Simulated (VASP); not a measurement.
Ce3CoBr3: relaxation of cell and atoms with PBEsol

Ce3CoBr3:

```
Ce Co Br
1.0
     5.90653    0.00000    0.00000
     0.00000    5.90653    0.00000
     0.00000    0.00000    5.90653
Ce Co Br
3 1 3
Direct
  0.50000 0.50000 0.00000
  0.00000 0.50000 0.50000
  0.50000 0.00000 0.50000
  0.50000 0.50000 0.50000
  0.50000 0.00000 0.00000
  0.00000 0.50000 0.00000
  0.00000 0.00000 0.50000
```

```yaml
Program: VASP 6.6.1
Task: relaxation of cell and atoms
Functional: PBEsol
Potentials_or_basis: VASP PAW PBE potentials, release 64 (Ce, Co, Br)
Cutoff: 600 eV
k_mesh: 3 × 3 × 3
Occupations: fermi-dirac, width 0.15 eV
Spin: no spin polarisation
Dipole_correction: no
Further_INCAR_settings: ALGO = Normal; EDIFF = 1e-06; IBRION = 2; EDIFFG = -0.01; NSW = 60; ISIF = 3
```

| Quantity | Value |
| --- | --- |
| Relaxed volume | 27.52 Å³/atom |
| Relaxed cell | a = 5.775 Å, b = 5.775 Å, c = 5.775 Å, α = 90.00°, β = 90.00°, γ = 90.00° |
| Space group after relaxing (to 0.1 Å) | Pm-3m (No. 221) |
| Energy gained by relaxing | 20.5 meV/atom |
| Ionic steps | 3 |
| Pressure after relaxing | 0.0 GPa |
| Band gap on the k mesh | zero (bands 33 and 34 overlap by 0.05 eV) |

Step by step:
```tsv
step	energy change (eV)	largest force (eV/Å)	pressure (GPa)	volume (Å³)
1	0.0000	0.0000	-3.21	206.06
2	-0.1310	0.0000	1.13	188.95
3	-0.1438	0.0000	0.01	192.61
```

Final structure:
```yaml
crystal:
  lattice:
    - [5.77508, 0.00000, 0.00000]
    - [0.00000, 5.77508, 0.00000]
    - [0.00000, 0.00000, 5.77508]
  atoms:
    - { symbol: Ce, position: [0.50000, 0.50000, 0.00000] }
    - { symbol: Ce, position: [0.00000, 0.50000, 0.50000] }
    - { symbol: Ce, position: [0.50000, 0.00000, 0.50000] }
    - { symbol: Co, position: [0.50000, 0.50000, 0.50000] }
    - { symbol: Br, position: [0.50000, 0.00000, 0.00000] }
    - { symbol: Br, position: [0.00000, 0.50000, 0.00000] }
    - { symbol: Br, position: [0.00000, 0.00000, 0.50000] }
```

Levels at points of the mesh, in eV from the Fermi level:
```tsv
k point	band 31	band 32	band 33	band 34	band 35	band 36
(0.00, 0.00, 0.00)	0.11	0.11	0.11	0.26	0.35	0.35
```

Run time: 4.1 min on 1 thread of Intel(R) Xeon(R) Platinum 8488C (Sapphire Rapids), with other jobs on the host, peak memory 0.38 GiB.

Caveat: the highest band isn't always empty, so the run may have too few bands; the PAW data sets were made with another functional, which shifts forces and pressure a little; spin-orbit coupling is left out, which moves the levels of the heavy elements; the run has no spin polarisation; semilocal functionals describe open f shells poorly, which spoils levels, moments and volumes. Spin polarisation is off, so any magnetic state and its effect on volume and gap are missing.

Refining the calculation:

There is a warning in the output of the VASP run above:

```
Your highest band is occupied at some k-points! Unless you are
performing a calculation for an insulator or semiconductor, without
unoccupied bands, you have included TOO FEW BANDS!! Please increase
the parameter NBANDS in file INCAR to ensure that the highest band
is unoccupied at all k-points. It is always recommended to include
a few unoccupied bands to accelerate the convergence of
molecular-dynamics runs (even for insulators or semiconductors),
since the presence of unoccupied bands improves wavefunction
prediction and helps to suppress 'band-crossings'.
```

With 39 bands the highest one wasn't always empty. A run without an empty band can't tell whether further states should be occupied, and if they should, its results are off.

The run was repeated with this line in the INCAR, and nothing else changed:

```
NBANDS = 55
```

The warning no longer appears.

|  | first run | second run |
| --- | --- | --- |
| energy per atom, σ → 0 (eV) | -5.6281 | -5.6215 |
| relaxed volume per atom (Å³) | 27.52 | 27.70 |
| relaxed length of the first cell vector (Å) | 5.775 | 5.788 |

With the change the energy per atom rises by 0.0066 eV. As far as this setting goes, the second run's values are the better ones. The other settings and the input cell are as before, and weren't tested.

Both runs used VASP 6.6.1, the later one in a build with local bug fixes that don't change this comparison. The second took 234 s on one core of an Intel Xeon Platinum 8259CL, on a shared host.

The run was launched with:

```sh
cat potpaw_PBE.64/Ce/POTCAR potpaw_PBE.64/Co/POTCAR potpaw_PBE.64/Br/POTCAR > POTCAR
mpirun -np 1 vasp_std > vasp.out
```
